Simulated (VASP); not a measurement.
Wanted: the native input for a VASP 6.6.1 run.

```
Task                            : G0W0 quasiparticle levels
Functional                      : PBE
Potentials or basis             : VASP PAW PBE potentials, release 64 (Pb_d_GW, S_GW)
Cutoff                          : 450 eV
k mesh                          : 4 × 4 × 4
Occupations                     : gaussian, width 0.01 eV
Spin                            : no spin polarisation
GW scheme                       : G0W0
GW iterations                   : 1
Cutoff of the response function : 200
Frequency points                : 50
Empty bands                     : 335
Further INCAR settings          : ALGO = EVGW0; EDIFF = 1e-08; NBANDS = 346
```

Crystal: PbS (Galena).

```xyz
2
Lattice="0.0000 2.9657 2.9657 2.9657 0.0000 2.9657 2.9657 2.9657 0.0000" Properties=species:S:1:pos:R:3 pbc="T T T"
Pb    0.0000    0.0000    0.0000
S     2.9657    2.9657    2.9657
```

One way to write it, as run:

POSCAR

```
PbS
1.0
    0.0000000000      2.9657500000      2.9657500000
    2.9657500000      0.0000000000      2.9657500000
    2.9657500000      2.9657500000      0.0000000000
Pb S
1 1
Direct
    0.0000000000      0.0000000000      0.0000000000
    0.5000000000      0.5000000000      0.5000000000
```

INCAR.step1

```
ALGO     = Normal         # electronic algorithm
EDIFF    = 1E-8           # SCF threshold, eV
ENCUT    = 450            # plane-wave cutoff, eV
GGA      = PE             # functional
ISMEAR   = 0              # smearing method
LASPH    = T              # aspherical terms in the spheres
LCHARG   = F              # write CHGCAR
LREAL    = F              # projectors in reciprocal space
LWAVE    = T              # write WAVECAR
NELM     = 60             # most SCF steps
PREC     = Accurate       # precision mode
SIGMA    = 0.01           # smearing width, eV
```

INCAR.step2

```
ALGO     = Exact          # electronic algorithm
EDIFF    = 1E-8           # SCF threshold, eV
ENCUT    = 450            # plane-wave cutoff, eV
GGA      = PE             # functional
ISMEAR   = 0              # smearing method
ISTART   = 1            
LASPH    = T              # aspherical terms in the spheres
LCHARG   = F              # write CHGCAR
LOPTICS  = T              # frequency-dependent dielectric function
LREAL    = F              # projectors in reciprocal space
LWAVE    = T              # write WAVECAR
NBANDS   = 346            # bands
NELM     = 1              # most SCF steps
PREC     = Accurate       # precision mode
SIGMA    = 0.01           # smearing width, eV
```

INCAR.step3

```
ALGO     = EVGW0          # electronic algorithm
EDIFF    = 1E-8           # SCF threshold, eV
ENCUT    = 450            # plane-wave cutoff, eV
ENCUTGW  = 200            # cutoff of the response function
GGA      = PE             # functional
ISMEAR   = 0              # smearing method
ISTART   = 1            
LASPH    = T              # aspherical terms in the spheres
LCHARG   = F              # write CHGCAR
LREAL    = F              # projectors in reciprocal space
LWAVE    = F              # write WAVECAR
NBANDS   = 346            # bands
NBANDSGW = 19           
NELMGW   = 1            
NOMEGA   = 50             # frequency points
PREC     = Accurate       # precision mode
PRECFOCK = Fast         
SIGMA    = 0.01           # smearing width, eV
```

KPOINTS

```
k-points
0
Gamma
  4 4 4
```

Potentials or basis: VASP PAW PBE potentials, release 64 (Pb_d_GW, S_GW).

The run is started by

```bash
$ cat potpaw_PBE.64/Pb_d_GW/POTCAR potpaw_PBE.64/S_GW/POTCAR > POTCAR
$ cp INCAR.step1 INCAR
$ mpirun -np 1 vasp_std > vasp.out
$ cp INCAR.step2 INCAR
$ mpirun -np 1 vasp_std > vasp.out
$ cp INCAR.step3 INCAR
$ mpirun -np 1 vasp_std > vasp.out
```

Results of the run:

- Band gap on the k mesh, mean-field level: 0.36 eV, direct
- Quasiparticle gap: 1.36 eV
- Least direct quasiparticle gap: 1.36 eV

Caveat: the k mesh is coarse (spacing up to 0.46 Å⁻¹), so the values aren't converged; screening cutoff and mesh are small and nothing is extrapolated, so the quasiparticle values aren't converged; spin-orbit coupling is left out, which as a rule narrows the gap of such compounds by several tenths of an eV.

Run time: 10 min on 1 thread of AMD EPYC 9R45 (Zen 5), with other jobs on the host, peak memory 0.78 GiB.

Checking the settings:

The output of the VASP run above holds a warning:

```
Automatic setting of frequency mesh for GW failed. Frequency mesh
properly not suitable for determining QP energies. Consider
increasing number of kpoints.
```

The frequency grid, with NOMEGA = 50 and OMEGAMAX left to VASP, is too coarse for a Kohn–Sham gap of 0.36 eV. The warning speaks of k-points, but it appears when OMEGAMAX/NOMEGA is more than about half the Kohn–Sham gap, and a denser frequency grid ends it on the same k mesh.

So the calculation was run again with these lines in the INCAR, all else as before:

```
NOMEGA = 192
OMEGAMAX = 30
```

The warning no longer appears. A third run, with NOMEGA = 288, tests whether that is enough.

|  | first run | second run | third run |
| --- | --- | --- | --- |
| quasiparticle gap (eV) | 1.36 | 0.71 | 0.70 |

The coarse grid made the gap 0.65 eV wider than the second run's. Refining further moves it by only 0.01 eV, so about 0.70 eV is the value to keep from these settings. The k mesh, the bands and the response cutoff are unchanged, so this says nothing about their convergence.

All runs used VASP 6.6.1, the later ones in a build with local bug fixes that don't change this comparison. The second took 13 min on one core of an Intel Xeon 6975P-C, on a shared host.
